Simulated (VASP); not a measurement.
# CaO (Lime): a GW gap and what it depends on

Aim: test the GW correction to the gap of CaO (Lime). The starting structure is a measured crystal structure from the Crystallography Open Database. Cell and atoms stay as given.

Method: GW on LDA orbitals, with plane waves and PAW data sets made for GW, in VASP 6.6.1.

## Step 1: The structure

It takes space group Fm-3m (No. 225, cubic). The conventional cell has a = 4.813 Å, b = 4.813 Å, c = 4.813 Å, α = 90.00°, β = 90.00°, γ = 90.00°. Nearest to Ca lie 6 O at 2.41 Å. O has 6 Ca at 2.41 Å nearest. Farther neighbours and most contacts between anions are not listed.

Structure file:

```cif
data_structure
_symmetry_space_group_name_H-M 'P 1'
_symmetry_Int_Tables_number 1
_cell_length_a 3.4033
_cell_length_b 3.4033
_cell_length_c 3.4033
_cell_angle_alpha 60.000
_cell_angle_beta 60.000
_cell_angle_gamma 60.000
_cell_volume 27.87
loop_
_atom_site_label
_atom_site_type_symbol
_atom_site_fract_x
_atom_site_fract_y
_atom_site_fract_z
_atom_site_occupancy
Ca1 Ca 0.00000 0.00000 0.00000 1
O2 O 0.50000 0.50000 0.50000 1
```

## Step 2: G0W0 (response cutoff 100 eV, 4×4×4 mesh)

It reads the orbitals and their derivatives (WAVECAR and WAVEDER) of a run with the empty bands, which follows a ground-state run; neither is shown.

Input file INCAR:

```
SYSTEM = CaO
PREC = Accurate
ENCUT = 440
ISMEAR = 0
SIGMA = 0.01
LREAL = .FALSE.
GGA = CA
NBANDS = 64
ALGO = EVGW0
NELMGW = 1
ENCUTGW = 100
NOMEGA = 40
PRECFOCK = Fast
NBANDSGW = 16
LWAVE = .FALSE.
LCHARG = .FALSE.
```

Input file POSCAR:

```
CaO
1.0
    0.0000000000      2.4065000000      2.4065000000
    2.4065000000      0.0000000000      2.4065000000
    2.4065000000      2.4065000000      0.0000000000
Ca O
1 1
Direct
    0.0000000000      0.0000000000      0.0000000000
    0.5000000000      0.5000000000      0.5000000000
```

Input file KPOINTS:

```
Automatic mesh
0
Gamma
4 4 4
0 0 0
```

Potentials, in the order of the species: Ca_sv_GW and O_GW (LDA family, release 64).

On the command line:

```console
mpirun -np 4 vasp_std
```

The program printed:

```text
[banner, memory and clock lines left out]
running    4 mpi-ranks, on    1 nodes
 distrk:  each k-point on    4 cores,    1 groups
 distr:  one band on    1 cores,    4 groups

 POSCAR found type information on POSCAR CaO
 POSCAR found :  2 types and       2 ions
|                                                                             |
|           W    W    AA    RRRRR   N    N  II  N    N   GGGG   !!!           |
|           W    W   A  A   R    R  NN   N  II  NN   N  G    G  !!!           |
|           W    W  A    A  R    R  N N  N  II  N N  N  G       !!!           |
|           W WW W  AAAAAA  RRRRR   N  N N  II  N  N N  G  GGG   !            |
|           WW  WW  A    A  R   R   N   NN  II  N   NN  G    G                |
|           W    W  A    A  R    R  N    N  II  N    N   GGGG   !!!           |
|                                                                             |
|     The default for ENCUTGWSOFT is different in this version of VASP.       |
|     please manually set ENCUTGWSOFT =100 in the INCAR file.                 |
|                                                                             |

 LDA part: xc-table for (Slater(with rela. corr.)+CA(PZ))
 , standard interpolation
 found WAVECAR, reading the header
 POSCAR, INCAR and KPOINTS ok, starting setup
 FFT: planning ... GRIDC
 FFT: planning ... GRID_SOFT
 FFT: planning ... GRID
 reading WAVECAR
 the WAVECAR file was read successfully
 initial charge from wavefunction
 available memory per node:     29.32 GB, setting MAXMEM to     30023

 The Fermi energy was updated, please check that it is located mid-gap
 values below the HOMO (VB) or above the LUMO (CB) will cause erroneous energies
 E-fermi :   5.9252

 calculate exact exchange contribution
 the WAVEDER file was read successfully
energies w=
    0.000    0.000    1.558    0.000    3.106    0.000    4.638    0.000
    6.145    0.000    7.623    0.000    9.070    0.000   10.485    0.000
   11.868    0.000   13.224    0.000   14.556    0.000   15.868    0.000
   17.168    0.000   18.461    0.000   19.754    0.000   21.056    0.000
   22.375    0.000   23.721    0.000   25.104    0.000   26.537    0.000
   28.033    0.000   29.608    0.000   31.283    0.000   33.080    0.000
   35.028    0.000   37.163    0.000   39.530    0.000   42.190    0.000
   45.217    0.000   48.720    0.000   52.842    0.000   57.789    0.000
   63.862    0.000   71.521    0.000   81.507    0.000   95.083    0.000
  114.602    0.000  144.997    0.000  198.655    0.000  318.059    0.000
 responsefunction array rank=      72
 LDA part: xc-table for (Slater(with rela. corr.)+CA(PZ))
 , standard interpolation

 min. memory requirement per mpi rank     66.4 MB, per node    265.8 MB

 allocating  10 responsefunctions rank=    72
 shmem allocating  40 responsefunctions rank=    72
 response function shared by NCSHMEM nodes    1
 Doing           10  frequencies on each core in blocks of           40
NQ=   1    0.0000    0.0000    0.0000,
|.........|.........|.........|.........|.........|.........|.........|.........
 performed         73000 updates of chi_q(r,r)
 total number of BLAS operations          2.05 Gflops
NQ=   2    0.2500    0.0000    0.0000,
|.........|.........|.........|.........|.........|.........|.........|.........
 performed        220000 updates of chi_q(r,r)
 total number of BLAS operations          6.59 Gflops
NQ=   3    0.5000    0.0000    0.0000,
|.........|.........|.........|.........|.........|.........|.........|.........
 performed        330000 updates of chi_q(r,r)
 total number of BLAS operations         10.92 Gflops
NQ=   4    0.2500    0.2500    0.0000,
|.........|.........|.........|.........|.........|.........|.........|.........
 performed        463000 updates of chi_q(r,r)
 total number of BLAS operations         14.76 Gflops
NQ=   5    0.5000    0.2500    0.0000,
|.........|.........|.........|.........|.........|.........|.........|.........
 performed        643000 updates of chi_q(r,r)
 total number of BLAS operations         20.48 Gflops
NQ=   6   -0.2500    0.2500    0.0000,
|.........|.........|.........|.........|.........|.........|.........|.........
 performed        802000 updates of chi_q(r,r)
 total number of BLAS operations         24.93 Gflops
NQ=   7    0.5000    0.5000    0.0000,
|.........|.........|.........|.........|.........|.........|.........|.........
 performed        904000 updates of chi_q(r,r)
 total number of BLAS operations         28.28 Gflops
NQ=   8   -0.2500    0.5000    0.2500,
|.........|.........|.........|.........|.........|.........|.........|.........
 performed       1039000 updates of chi_q(r,r)
 total number of BLAS operations         33.28 Gflops
 resolving degeneracies of screened two electron integrals

 calculate QP shifts <psi_nk| G(iteration)W_0 |psi_nk>: iteration 1
 entering main loop
```

The job ended after 10 s (4 MPI ranks of AMD EPYC 9R14 (Zen 4), shared host; peak memory 0.42 GiB).

Lines that name or quote the potential files are left out of all logs, and their timing lines are given in words.

From OUTCAR (step 2):

```text
ion  position               nearest neighbor table
   1  0.000  0.000  0.000-   2 2.41   2 2.41   2 2.41   2 2.41   2 2.41   2 2.41
   2  0.500  0.500  0.500-   1 2.41   1 2.41   1 2.41   1 2.41   1 2.41   1 2.41

  LATTYP: Found a face centered cubic cell.
 ALAT       =     4.8130000000

 Subroutine GETGRP returns: Found 48 space group operations
 (whereof 48 operations were pure point group operations)

The static configuration has the point symmetry O_h .

 Found      8 irreducible k-points:

   k-points           NKPTS =      8   k-points in BZ     NKDIM =     64   number of bands    NBANDS=     64

   dimension x,y,z NGX =    24 NGY =   24 NGZ =   24
   dimension x,y,z NGXF=    48 NGYF=   48 NGZF=   48

   ENCUT  =  440.0 eV  32.34 Ry    5.69 a.u.   5.82  5.82  5.82*2*pi/ulx,y,z

   NELECT =      16.0000    total number of electrons

  energy-cutoff  :      440.00
  volume of cell :       27.87
      direct lattice vectors                 reciprocal lattice vectors
     0.000000000  2.406500000  2.406500000    -0.207770621  0.207770621  0.207770621
     2.406500000  0.000000000  2.406500000     0.207770621 -0.207770621  0.207770621
     2.406500000  2.406500000  0.000000000     0.207770621  0.207770621 -0.207770621

 k-points in reciprocal lattice and weights: Automatic mesh
   0.00000000  0.00000000  0.00000000       0.016
   0.25000000  0.00000000  0.00000000       0.125
   0.50000000  0.00000000  0.00000000       0.062
   0.25000000  0.25000000  0.00000000       0.094
   0.50000000  0.25000000  0.00000000       0.375
  -0.25000000  0.25000000  0.00000000       0.188
   0.50000000  0.50000000  0.00000000       0.047
  -0.25000000  0.50000000  0.25000000       0.094

 E-fermi :   5.9252

 QP shifts <psi_nk| G(iteration)W_0 |psi_nk>: iteration 1
 for sc-GW calculations column KS-energies equals QP-energies in previous step
 and V_xc(KS)=  KS-energies - (<T + V_ion + V_H > + <T+V_H+V_ion>^1  + <V_x>^1)
 k-point   1 :       0.0000    0.0000    0.0000
  band No.  KS-energies  QP-energies   sigma(KS)   V_xc(KS)     V^pw_x(r,r')   Z            occupation Imag(sigma)
    ...
      5     -10.9975     -12.8724     -21.6215     -18.8384     -30.4150       0.6737       2.0000       1.0996
      6       4.1893       3.6110     -20.0147     -19.2427     -24.3853       0.7491       2.0000       0.2614
      7       4.1893       3.6110     -20.0147     -19.2427     -24.3853       0.7491       2.0000       0.2614
      8       4.1893       3.6110     -20.0147     -19.2427     -24.3853       0.7491       2.0000       0.2614
      9       8.7294       9.7949     -10.1282     -11.4254      -6.3087       0.8214       0.0000      -0.1708
     10      10.2932      12.6728     -10.9964     -13.9611      -6.4900       0.8027       0.0000      -0.2242
     11      10.2932      12.6728     -10.9964     -13.9611      -6.4900       0.8027       0.0000      -0.2242
     12      10.2932      12.6728     -10.9964     -13.9611      -6.4900       0.8027       0.0000      -0.2242
    ...

 k-point   2 :       0.2500    0.0000    0.0000
  band No.  KS-energies  QP-energies   sigma(KS)   V_xc(KS)     V^pw_x(r,r')   Z            occupation Imag(sigma)
    ...
      5     -10.3128     -12.2626     -22.5003     -19.6914     -30.6121       0.6942       2.0000       0.9487
      6       2.6216       1.8662     -17.7059     -16.6950     -21.8159       0.7473       2.0000       0.3048
      7       3.5199       2.9243     -19.1656     -18.3680     -23.4612       0.7467       2.0000       0.2796
      8       3.5199       2.9243     -19.1656     -18.3680     -23.4612       0.7467       2.0000       0.2796
      9      10.3011      12.3627     -10.7743     -13.3460      -6.4357       0.8017       0.0000      -0.2226
     10      10.8697      12.2478     -11.8908     -13.6236      -8.1201       0.7953       0.0000      -0.2039
     11      11.2670      13.8048     -11.6431     -14.8580      -6.9586       0.7894       0.0000      -0.2588
     12      11.2670      13.8048     -11.6431     -14.8580      -6.9586       0.7894       0.0000      -0.2588
    ...

 k-point   3 :       0.5000    0.0000    0.0000
  band No.  KS-energies  QP-energies   sigma(KS)   V_xc(KS)     V^pw_x(r,r')   Z            occupation Imag(sigma)
    ...
      5      -9.7744     -11.7820     -23.0533     -20.2435     -30.8630       0.7145       2.0000       0.8777
      6       1.5003       0.6367     -16.6698     -15.5013     -20.9098       0.7391       2.0000       0.3732
      7       2.9747       2.3538     -18.6504     -17.8093     -22.9813       0.7381       2.0000       0.3042
      8       2.9747       2.3538     -18.6504     -17.8093     -22.9813       0.7381       2.0000       0.3042
      9      11.1309      13.4200     -13.2696     -16.2268      -9.0940       0.7741       0.0000      -0.2559
     10      12.4430      13.5515      -9.1143     -10.4839      -4.8921       0.8094       0.0000      -0.2493
     11      12.4710      15.2696     -12.7589     -16.3923      -7.8154       0.7703       0.0000      -0.3167
     12      12.4710      15.2696     -12.7589     -16.3923      -7.8154       0.7703       0.0000      -0.3167
    ...

 k-point   4 :       0.2500    0.2500    0.0000
  band No.  KS-energies  QP-energies   sigma(KS)   V_xc(KS)     V^pw_x(r,r')   Z            occupation Imag(sigma)
    ...
      5     -10.4521     -12.3659     -22.3547     -19.5547     -30.6358       0.6835       2.0000       0.9695
      6       2.4813       1.7227     -17.9875     -16.9668     -22.2886       0.7432       2.0000       0.3225
      7       3.8833       3.2639     -19.6075     -18.7796     -23.9347       0.7482       2.0000       0.2677
      8       3.8833       3.2639     -19.6075     -18.7796     -23.9347       0.7482       2.0000       0.2677
      9       8.7366      10.6989      -9.9692     -12.3815      -5.7723       0.8135       0.0000      -0.1945
     10      10.6401      12.1783     -11.0020     -12.9096      -6.9235       0.8064       0.0000      -0.1997
     11      12.1683      14.8774     -12.3363     -15.8187      -7.4942       0.7779       0.0000      -0.2951
     12      12.1683      14.8774     -12.3363     -15.8187      -7.4942       0.7779       0.0000      -0.2951
    ...

[... 4 further parts left out ...]
```

G0W0 (response cutoff 100 eV, 4×4×4 mesh): the quasiparticle gap on this mesh is 5.824 eV, +2.353 eV from the LDA gap on the same points, with 64 bands.

## Step 3: G0W0 (response cutoff 160 eV, 4×4×4 mesh)

It reads the orbitals and their derivatives (WAVECAR and WAVEDER) of a run with the empty bands, which follows a ground-state run; neither is shown.

INCAR: that of step 2 with these lines changed.

```diff
@@ -7,6 +7,6 @@
 GGA = CA
-NBANDS = 64
+NBANDS = 132
 ALGO = EVGW0
 NELMGW = 1
-ENCUTGW = 100
+ENCUTGW = 160
 NOMEGA = 40
```

POSCAR is that of step 2.

KPOINTS is that of step 2.

On the command line:

```console
mpirun -np 4 vasp_std
```

The program printed:

```text
[banner, memory and clock lines left out]
running    4 mpi-ranks, on    1 nodes
[...]
|                                                                             |
|           W    W    AA    RRRRR   N    N  II  N    N   GGGG   !!!           |
|           W    W   A  A   R    R  NN   N  II  NN   N  G    G  !!!           |
|           W    W  A    A  R    R  N N  N  II  N N  N  G       !!!           |
|           W WW W  AAAAAA  RRRRR   N  N N  II  N  N N  G  GGG   !            |
|           WW  WW  A    A  R   R   N   NN  II  N   NN  G    G                |
|           W    W  A    A  R    R  N    N  II  N    N   GGGG   !!!           |
|                                                                             |
|     The default for ENCUTGWSOFT is different in this version of VASP.       |
|     please manually set ENCUTGWSOFT =160 in the INCAR file.                 |
|                                                                             |

 LDA part: xc-table for (Slater(with rela. corr.)+CA(PZ))
[...]
total number of BLAS operations         95.03 Gflops
NQ=   4    0.2500    0.2500    0.0000,
|.........|.........|.........|.........|.........|.........|.........|.........
 performed        991000 updates of chi_q(r,r)
 total number of BLAS operations        135.11 Gflops
NQ=   5    0.5000    0.2500    0.0000,
|.........|.........|.........|.........|.........|.........|.........|.........
 performed       1371000 updates of chi_q(r,r)
 total number of BLAS operations        181.90 Gflops
NQ=   6   -0.2500    0.2500    0.0000,
|.........|.........|.........|.........|.........|.........|.........|.........
 performed       1709000 updates of chi_q(r,r)
 total number of BLAS operations        230.48 Gflops
NQ=   7    0.5000    0.5000    0.0000,
|.........|.........|.........|.........|.........|.........|.........|.........
 performed       1928000 updates of chi_q(r,r)
 total number of BLAS operations        254.16 Gflops
NQ=   8   -0.2500    0.5000    0.2500,
|.........|.........|.........|.........|.........|.........|.........|.........
 performed       2215000 updates of chi_q(r,r)
 total number of BLAS operations        285.10 Gflops
 resolving degeneracies of screened two electron integrals

 calculate QP shifts <psi_nk| G(iteration)W_0 |psi_nk>: iteration 1
 entering main loop
[key lines of the parts left out:]
E-fermi :   5.9252
```

Elapsed: 23 s, on 4 MPI ranks; peak memory 0.53 GiB.

Parts of OUTCAR (step 3):

```text
 QP shifts <psi_nk| G(iteration)W_0 |psi_nk>: iteration 1
 for sc-GW calculations column KS-energies equals QP-energies in previous step
 and V_xc(KS)=  KS-energies - (<T + V_ion + V_H > + <T+V_H+V_ion>^1  + <V_x>^1)
 k-point   1 :       0.0000    0.0000    0.0000
  band No.  KS-energies  QP-energies   sigma(KS)   V_xc(KS)     V^pw_x(r,r')   Z            occupation Imag(sigma)
    ...
      5     -10.9975     -12.9152     -21.7284     -18.8384     -30.4150       0.6636       2.0000       1.1058
      6       4.1893       3.3834     -20.3246     -19.2427     -24.3853       0.7449       2.0000       0.2608
      7       4.1893       3.3834     -20.3246     -19.2427     -24.3853       0.7449       2.0000       0.2608
      8       4.1893       3.3834     -20.3246     -19.2427     -24.3853       0.7449       2.0000       0.2608
      9       8.7294       9.7539     -10.1753     -11.4254      -6.3087       0.8195       0.0000      -0.1665
     10      10.2932      12.5349     -11.1670     -13.9611      -6.4900       0.8023       0.0000      -0.2289
     11      10.2932      12.5349     -11.1670     -13.9611      -6.4900       0.8023       0.0000      -0.2289
     12      10.2932      12.5349     -11.1670     -13.9611      -6.4900       0.8023       0.0000      -0.2289
    ...

[... 1 part as in an earlier step ...]

[... 2 further parts left out ...]
[key lines of the parts left out:]
E-fermi :   5.9252
```

G0W0 (response cutoff 160 eV, 4×4×4 mesh): the quasiparticle gap on this mesh is 5.947 eV, +2.475 eV from the LDA gap on the same points, with 132 bands.

## A fault in the set-up: too few frequencies

The frequency grid of the run of step 3 drew no warning, which doesn't mean that it is fine enough. NOMEGA = 40 has to cover frequencies up to 319 eV, and near 10 eV its points are 1.42 eV apart. A coarse grid also brings a wide broadening, because the default CSHIFT goes as OMEGAMAX/NOMEGA, and that shifts the quasiparticle levels.

The cure is more frequencies, with the end of the grid's dense part (OMEGAMAX) set by hand. CSHIFT is fixed as well, or the broadening would change with every grid. After a fresh ground state and empty bands, the GW step runs with these changes:

```diff
-NOMEGA = 40
+NOMEGA = 384
+MAXMEM = 1400
+OMEGAMAX = 30
+CSHIFT = 0.2
```

MAXMEM only caps each rank's memory. Started by `mpirun -np 4 vasp_std`, it gives these band edges in OUTCAR:

```text
 k-point   1 :       0.0000    0.0000    0.0000
  band No.  KS-energies  QP-energies   sigma(KS)   V_xc(KS)     V^pw_x(r,r')   Z            occupation Imag(sigma)
    ...
      8       4.1893       3.4108     -20.2870     -19.2427     -24.3853       0.7455       2.0000       0.0418
    ...
 k-point   7 :       0.5000    0.5000    0.0000
  band No.  KS-energies  QP-energies   sigma(KS)   V_xc(KS)     V^pw_x(r,r')   Z            occupation Imag(sigma)
    ...
      9       7.6611       9.2900      -9.7412     -11.7251      -5.5636       0.8210       0.0000      -0.0383
```

All runs of the test:

| run | NOMEGA | OMEGAMAX (eV) | CSHIFT (eV) | spacing near 10 eV (eV) | gap (eV) | wall time |
| --- | --- | --- | --- | --- | --- | --- |
| first run | 40 | default | default | 1.42 | 5.947 | 23 s |
| the same again | 40 | default | default | 1.42 | 5.947 | 29 s |
| test | 192 | 30 | 0.4 | 0.30 | 5.894 | 38 s |
| test | 192 | 30 | 0.2 | 0.30 | 5.888 | 42 s |
| rerun | 384 | 30 | 0.2 | 0.15 | 5.879 | 45 s |

Doubling the grid from 192 to 384 points moves the gap by 9 meV. Halving the broadening from 0.4 to 0.2 eV moves it by 5 meV. That leaves about 0.02 eV of doubt from the frequency integration. Differences are taken before rounding. The first run was on 4 MPI ranks of AMD EPYC 9R14 (Zen 4), shared host. The new runs used another build of VASP 6.6.1, on 4 MPI ranks of AMD EPYC (Zen 3) in a virtual machine, shared host.

Each of these GW runs was repeated in this way:

| run | first gap (eV) | rerun (eV) | change (eV) | direct gap (eV) | NOMEGA | last doubling (eV) | wall time, on various hosts |
| --- | --- | --- | --- | --- | --- | --- | --- |
| G0W0 on LDA, 64 bands, ENCUTGW 100 eV (step 2) | 5.824 | 5.757 | -0.067 | 6.184 → 6.119 | 40 → 384 | -0.007 | 10 s (4 ranks) → 18 s (4 ranks) |
| G0W0 on LDA, 132 bands, ENCUTGW 160 eV (step 3) | 5.947 | 5.879 | -0.068 | 6.370 → 6.305 | 40 → 384 | -0.009 | 23 s (4 ranks) → 45 s (4 ranks) |

The coarse grids put every gap about 0.07 eV too high. The reruns' values replace them. Differences between these gaps change by up to 0.001 eV. Any other number above that rests on the quasiparticle levels is still that of the coarse grid. The reruns keep the bands, response cutoff and k mesh of the first, so they say nothing about convergence in those.

(Continued in part 2 of 3.)

[Lines on the potential files, build, host, timing and source positions are cut from VASP's logs without a mark.]

[Logs are printed without paths, hosts, clocks, repeated set-up lines and the standing remarks that a program may print on its own settings, such as how far it seeks lower states.]

[Hosts, paths, dates, database ids (printed as entryN), source tags and the programs' standing remarks are cut or masked in the printed files.]
